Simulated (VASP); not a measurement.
# AlRh in VASP: relaxation of the atoms with PBEsol

Aim: the relaxation of the atoms of AlRh with PBEsol.

All numbers are computed with VASP 6.6.1; they aren't measurements. Logs are shortened: lines on timing, memory, paths and dates and some standing lists are left out, and cuts for length are marked.

## 1. The structure

The cell holds a slab with vacuum, 8 atoms: a = 2.972 Å, b = 4.203 Å, c = 11.304 Å, α = 90.00°, β = 90.00°, γ = 90.00°.

The cell was built by a generator and needn't be a form met in nature.

## 2. Relaxation of the atoms, PBEsol

Input file INCAR:

```
ALGO = Normal ; DIPOL = 0.5 0.5 0.500
EDIFF = 1E-7 ; EDIFFG = -0.01
ENCUT = 520 ; GGA = PS
IBRION = 2 ; IDIPOL = 3
ISIF = 2 ; ISMEAR = 1
KPAR = 2 ; LASPH = T
LCHARG = F ; LDIPOL = T
LREAL = F ; LWAVE = F
NELM = 120 ; NSW = 90
PREC = Accurate ; SIGMA = 0.1
```

Input file KPOINTS:

```
k-points
0
Gamma
  13 9 1
```

Input file POSCAR:

```
AlRh
1.0
    2.9717100000      0.0000000000      0.0000000000
    0.0000000000      4.2026325400      0.0000000000
    0.0000000000      0.0000000000     11.3039406300
Rh Al
4 4
Direct
    0.0000000000      0.0000000000      0.2211618100
    0.0000000000      0.5000000000      0.4070509800
    0.0000000000      0.0000000000      0.5929490200
    0.0000000000      0.5000000000      0.7788381900
    0.5000000000      0.5000000000      0.2211618100
    0.5000000000      0.0000000000      0.4070509800
    0.5000000000      0.5000000000      0.5929490200
    0.5000000000      0.0000000000      0.7788381900
```

Potentials or basis: VASP PAW PBE potentials, release 64 (Rh_pv, Al).

On the command line:

```bash
> cat potpaw_PBE.64/Rh_pv/POTCAR potpaw_PBE.64/Al/POTCAR > POTCAR
> mpirun -np 2 vasp_std > vasp.out
```

OUTCAR:

```text
EDIFF = 1E-7
   EDIFFG = -0.01
   ENCUT = 520
   GGA = PS
   IBRION = 2
   ISIF = 2
   ISMEAR = 1
   LASPH = T
   LREAL = F
   NELM = 120
   NSW = 90
   PREC = Accurate

 ion  position               nearest neighbor table
   1  0.000  0.000  0.221-   6 2.57   6 2.57   5 2.57   5 2.57   5 2.57   5 2.57   2 2.97   2 2.97

   2  0.000  0.500  0.407-   5 2.57   5 2.57   6 2.57   6 2.57   6 2.57   6 2.57   7 2.57   7 2.57
                             1 2.97   1 2.97   3 2.97   3 2.97
   3  0.000  0.000  0.593-   8 2.57   8 2.57   7 2.57   7 2.57   7 2.57   7 2.57   6 2.57   6 2.57
                             4 2.97   4 2.97   2 2.97   2 2.97
   4  0.000  0.500  0.779-   7 2.57   7 2.57   8 2.57   8 2.57   8 2.57   8 2.57   3 2.97   3 2.97

   5  0.500  0.500  0.221-   2 2.57   2 2.57   1 2.57   1 2.57   1 2.57   1 2.57   6 2.97   6 2.97

   6  0.500  0.000  0.407-   1 2.57   1 2.57   2 2.57   2 2.57   2 2.57   2 2.57   3 2.57   3 2.57
                             5 2.97   5 2.97   7 2.97   7 2.97
   7  0.500  0.500  0.593-   4 2.57   4 2.57   3 2.57   3 2.57   3 2.57   3 2.57   2 2.57   2 2.57
                             8 2.97   8 2.97   6 2.97   6 2.97
   8  0.500  0.000  0.779-   3 2.57   3 2.57   4 2.57   4 2.57   4 2.57   4 2.57   7 2.97   7 2.97

  LATTYP: Found a simple orthorhombic cell.
 ALAT       =     2.9717100000
 B/A-ratio  =     1.4142135471
 C/A-ratio  =     3.8038505204

  Lattice vectors:

 A1 = (   2.9717100000,   0.0000000000,   0.0000000000)
 A2 = (   0.0000000000,   4.2026325400,   0.0000000000)
 A3 = (   0.0000000000,   0.0000000000,  11.3039406300)

Analysis of symmetry for initial positions (statically):
=====================================================================
 Subroutine PRICEL returns:
 Original cell was already a primitive cell.

 Routine SETGRP: Setting up the symmetry group for a
 simple orthorhombic supercell.

 Subroutine GETGRP returns: Found  8 space group operations
 (whereof  4 operations were pure point group operations)
 out of a pool of  8 trial point group operations.

The static configuration has the point symmetry C_2v.
 The point group associated with its full space group is D_2h.

Analysis of symmetry for dynamics (positions and initial velocities):
=====================================================================
 Subroutine PRICEL returns:
 Original cell was already a primitive cell.

 Routine SETGRP: Setting up the symmetry group for a
 simple orthorhombic supercell.

 Subroutine GETGRP returns: Found  8 space group operations
 (whereof  4 operations were pure point group operations)
 out of a pool of  8 trial point group operations.

The dynamic configuration has the point symmetry C_2v.
 The point group associated with its full space group is D_2h.

 Subroutine INISYM returns: Found  8 space group operations
 (whereof  4 operations are pure point group operations),
 and found     1 'primitive' translations

----------------------------------------------------------------------------------------

                                     Primitive cell

  volume of cell :     141.1750

  direct lattice vectors                    reciprocal lattice vectors
     2.971710000  0.000000000  0.000000000     0.336506590  0.000000000  0.000000000
     0.000000000  4.202632540  0.000000000     0.000000000  0.237946095  0.000000000
     0.000000000  0.000000000 11.303940630     0.000000000  0.000000000  0.088464725

  length of vectors
     2.971710000  4.202632540 11.303940630     0.336506590  0.237946095  0.088464725

  position of ions in fractional coordinates (direct lattice)
     0.000000000  0.000000000  0.221161810
     0.000000000  0.500000000  0.407050980
     0.000000000  0.000000000  0.592949020
     0.000000000  0.500000000  0.778838190
     0.500000000  0.500000000  0.221161810
     0.500000000  0.000000000  0.407050980
     0.500000000  0.500000000  0.592949020
     0.500000000  0.000000000  0.778838190

  ion indices of the primitive-cell ions
   primitive index   ion index
                 1           1
                 2           2
                 3           3
[... 23 lines left out ...]

  Shift w.r.t. Gamma in fractional coordinates (k-lattice)
     0.000000000  0.000000000  0.000000000

 Subroutine IBZKPT returns following result:
 ===========================================

 Found     35 irreducible k-points:

 Following reciprocal coordinates:
            Coordinates               Weight
  0.000000  0.000000  0.000000      1.000000
  0.076923  0.000000  0.000000      2.000000
  0.153846  0.000000  0.000000      2.000000
  0.230769  0.000000  0.000000      2.000000
  0.307692  0.000000  0.000000      2.000000
  0.384615  0.000000  0.000000      2.000000
[... 16 lines left out ...]
  0.076923  0.333333  0.000000      4.000000
  0.153846  0.333333  0.000000      4.000000
 [... further k-points ...]
   k-points           NKPTS =     35   k-points in BZ     NKDIM =     35   number of bands    NBANDS=     43
   number of dos      NEDOS =    301   number of ions     NIONS =      8
   total plane-waves  NPLWV =  64512
   dimension x,y,z NGX =    24 NGY =   32 NGZ =   84
   dimension x,y,z NGXF=    48 NGYF=   64 NGZF=  168
   ions per type =               4   4
   NGX,Y,Z   is equivalent  to a cutoff of  13.43, 12.66, 12.35 a.u.
   NGXF,Y,Z  is equivalent  to a cutoff of  26.85, 25.32, 24.71 a.u.
 SYSTEM =  unknown system
   PREC   = accura    normal or accurate (medium, high low for compatibility)
   ISTART =      0    job   : 0-new  1-cont  2-samecut
   ICHARG =      2    charge: 1-file 2-atom 10-const
   ISPIN  =      1    spin polarized calculation?
   LNONCOLLINEAR =      F non collinear calculations
   LSORBIT =      F    spin-orbit coupling
   LASPH  =      T    aspherical Exc in radial PAW
   ENCUT  =  520.0 eV  38.22 Ry    6.18 a.u.   5.53  7.81 21.02*2*pi/ulx,y,z
   NELM   =    120;   NELMIN=  2; NELMDL= -5     # of ELM steps
   EDIFF  = 0.1E-06   stopping-criterion for ELM
   LREAL  =      F    real-space projection
   EDIFFG = -.1E-01   stopping-criterion for IOM
   NSW    =     90    number of steps for IOM
   IBRION =      2    ionic relax: 0-MD 1-quasi-New 2-CG
   NFREE  =      1    steps in history (QN), initial steepest desc. (CG)
   ISIF   =      2    stress and relaxation
   ISYM   =      2    0-nonsym 1-usesym 2-fastsym
   POTIM  = 0.5000    time-step for ionic-motion
   TEBEG  =    0.0;   TEEND  =   0.0 temperature during run
   PSTRESS=    0.0 pullay stress
   NELECT =      72.0000    total number of electrons
   NUPDOWN=      -1.0000    fix difference up-down
   EMIN   =  10.00;   EMAX   =-10.00  energy-range for DOS
   EFERMI =   0.00;   METHOD = LEGACY
   ISMEAR =     1;   SIGMA  =   0.10  broadening in eV -4-tet -1-fermi 0-gaus
   EFERMI_NEDOS =   21; number of points for ismear=-14 and -15
   IALGO  =     38    algorithm
   IMIX   =      4    mixing-type and parameters
     AMIX     =   0.40;   BMIX     =  1.00
     AMIX_MAG =   1.60;   BMIX_MAG =  1.00
  volume/ion in A,a.u.               =      17.65       119.09
  Fermi-wavevector in a.u.,A,eV,Ry     =   1.307976  2.471716 23.276862  1.710801
  Thomas-Fermi vector in A             =   2.438674
   LORBIT       =      0    0 simple, 1 ext, 2 COOP (PROOUT), +10 PAW based schemes
   GGA     = PS    functional components
   LHFCALC =     F    Hartree Fock is set to
   AEXX    =    0.0000 exact exchange contribution
   IVDW    =     0    specifies the selected vdW correction
   LEPSILON=     F    determine dielectric tensor
   LRPA    =     F    only Hartree local field effects (RPA)
 conjugate gradient relaxation of ions
 non-spin polarized calculation
 Methfessel and Paxton  Order N= 1 SIGMA  =   0.10
  energy-cutoff  :      520.00
  volume of cell :      141.17
 maximum number of plane-waves:      3831
 NGX is ok and might be reduce to    24
   NGX = 11   NGY = 15   NGZ = 43

--------------------------------------- Ionic step        1  -------------------------------------------

 number of electron      71.9999981 magnetization

 Free energy of the ion-electron system (eV)
  ---------------------------------------------------
  ext. energy  EPLUGINS =         0.00000000
  ---------------------------------------------------
  free energy    TOTEN  =       -54.33363212 eV

  energy without entropy =      -54.33547030  energy(sigma->0) =      -54.33424485

------------------------ aborting loop because EDIFF is reached ----------------------------------------

  FORCE on cell =-STRESS in cart. coord.  units (eV):
  Direction    XX          YY          ZZ          XY          YZ          ZX
  --------------------------------------------------------------------------------------
  -------------------------------------------------------------------------------------
  Total       -5.4232352     -4.6872654     -2.8888967      0.0000000      0.0000000      0.0000000
  in kB      -61.5476266    -53.1951962    -32.7857322      0.0000000      0.0000000      0.0000000
  external PRESSURE =     -49.1761850 kB  Pullay stress =       0.0000000 kB
[... 317 lines left out ...]
  FREE ENERGIE OF THE ION-ELECTRON SYSTEM (eV)
  ---------------------------------------------------
  free  energy   TOTEN  =       -54.4506995089 eV

  energy  without entropy=      -54.4523301894  energy(sigma->0) =      -54.45124307

 dipolmoment           0.000000      0.000000      0.000000 electrons x Angstroem

--------------------------------------- Ionic step        9  -------------------------------------------

 number of electron      71.9999982 magnetization

 dipolmoment           0.000000      0.000000     -0.000000 electrons x Angstroem

 Free energy of the ion-electron system (eV)
  ---------------------------------------------------
  ext. energy  EPLUGINS =         0.00000000
  ---------------------------------------------------
  free energy    TOTEN  =       -54.45076142 eV

  energy without entropy =      -54.45247962  energy(sigma->0) =      -54.45133415

 E-fermi :   7.0377     XC(G=0): -10.7271

 val. band max:        7.0351903288   @ k =   0.0000   0.4444   0.0000
 cond. band min:       7.0730278634   @ k =   0.0769   0.2222   0.0000
 fundamental gap:      0.0378375346
 Fermi energy:         7.0376626189

 k-point     1 :       0.0000    0.0000    0.0000
  band No.  band energies     occupation
      1     -39.1978      2.00000
      2     -39.1756      2.00000
      3     -39.1186      2.00000
      4     -39.1016      2.00000
      5     -39.0601      2.00000
      6     -39.0449      2.00000
[... 1093 lines left out ...]
     42      11.2603      0.00000
     43      12.7852      0.00000

 [... further k-points ...]

------------------------ aborting loop because EDIFF is reached ----------------------------------------

 vacuum level on the upper side and lower side of the slab       (xc-potential included)        -3.595        -3.595

  FORCE on cell =-STRESS in cart. coord.  units (eV):
  Direction    XX          YY          ZZ          XY          YZ          ZX
  --------------------------------------------------------------------------------------
  -------------------------------------------------------------------------------------
  Total       -5.8059923     -4.5642382     -1.7861235      0.0000000      0.0000000      0.0000000
  in kB      -65.8914890    -51.7989758    -20.2704955      0.0000000      0.0000000      0.0000000
  external PRESSURE =     -45.9869868 kB  Pullay stress =       0.0000000 kB
[... 23 lines left out ...]
  FREE ENERGIE OF THE ION-ELECTRON SYSTEM (eV)
  ---------------------------------------------------
  free  energy   TOTEN  =       -54.4507614202 eV

  energy  without entropy=      -54.4524796195  energy(sigma->0) =      -54.45133415

 reached required accuracy - stopping structural energy minimisation

 vacuum level on the upper side and lower side of the slab         8.291         8.291
```

Run time: 3.8 min. Hardware: 2 MPI ranks of Intel Xeon 6975P-C (Granite Rapids), shared host; peak memory 0.34 GiB.

What came out:

```
Free energy                  : -54.4508 eV
Energy gained by relaxing    : 14.6 meV/atom
Ionic steps                  : 9
Largest force after relaxing : 0.006 eV/Å
Band gap on the k mesh       : none (metal or under the smearing width)
```

Forces in eV/Å, atoms in the order of the input:
```
Rh   0.000  0.000 -0.005
Rh   0.000  0.000 -0.004
Rh   0.000  0.000  0.004
Rh   0.000  0.000  0.005
Al   0.000  0.000 -0.004
Al   0.000  0.000 -0.006
Al   0.000  0.000  0.006
Al   0.000  0.000  0.004
```

The path:
```tsv
step	energy change (eV)	largest force (eV/Å)	pressure (GPa)
1	0.0000	0.7869	-4.92
2	-0.0940	0.3296	-4.67
3	-0.1108	0.1741	-4.41
4	-0.1146	0.0690	-4.50
5	-0.1151	0.0907	-4.53
6	-0.1164	0.0571	-4.54
7	-0.1171	0.0211	-4.55
8	-0.1171	0.0223	-4.55
9	-0.1171	0.0057	-4.60
```

Final structure:
```
Rh Al
1.0
     2.97171    0.00000    0.00000
     0.00000    4.20263    0.00000
     0.00000    0.00000   11.30394
Rh Al
4 4
Direct
  0.00000 0.00000 0.22749
  0.00000 0.50000 0.40956
  0.00000 0.00000 0.59044
  0.00000 0.50000 0.77251
  0.50000 0.50000 0.21516
  0.50000 0.00000 0.40533
  0.50000 0.50000 0.59467
  0.50000 0.00000 0.78484
```

Caveat: the PAW data sets were made with another functional, which shifts forces and pressure a little.

The «fundamental gap» in VASP's log is the distance between the sampled levels on either side of the Fermi energy, which even a metal has on a finite mesh.

A closer look at the VASP input:

There is a warning in the output of the VASP run above:

```
The minimum charge density times volume of the cell along the axis
of the dipole correction is larger 1E-1, which could mean that your
workfunction is not accurate as there is no field free region in
your cell. Please consider either increasing the size of your cell
along the dipole correction (vacuum dimension) or perhaps
increasing the precision of your calculation.
```

The vacuum is too thin. The density hasn't died away where the dipole correction puts its step in the potential, so the correction isn't reliable.

The run was repeated with 8 Å more vacuum around the slab, and nothing else changed.

The warning no longer appears.

|  | first run | second run |
| --- | --- | --- |
| energy per atom, σ → 0 (eV) | -6.8064 | -6.7960 |

With the change the energy per atom rises by 0.0104 eV. As far as this setting goes, the second run's values are the better ones. The other settings are as before, and weren't tested.

Both runs used VASP 6.6.1, the later one in a build with local bug fixes that don't change this comparison. The second took 29 min on one core of an Intel Xeon 6975P-C, on a shared host.
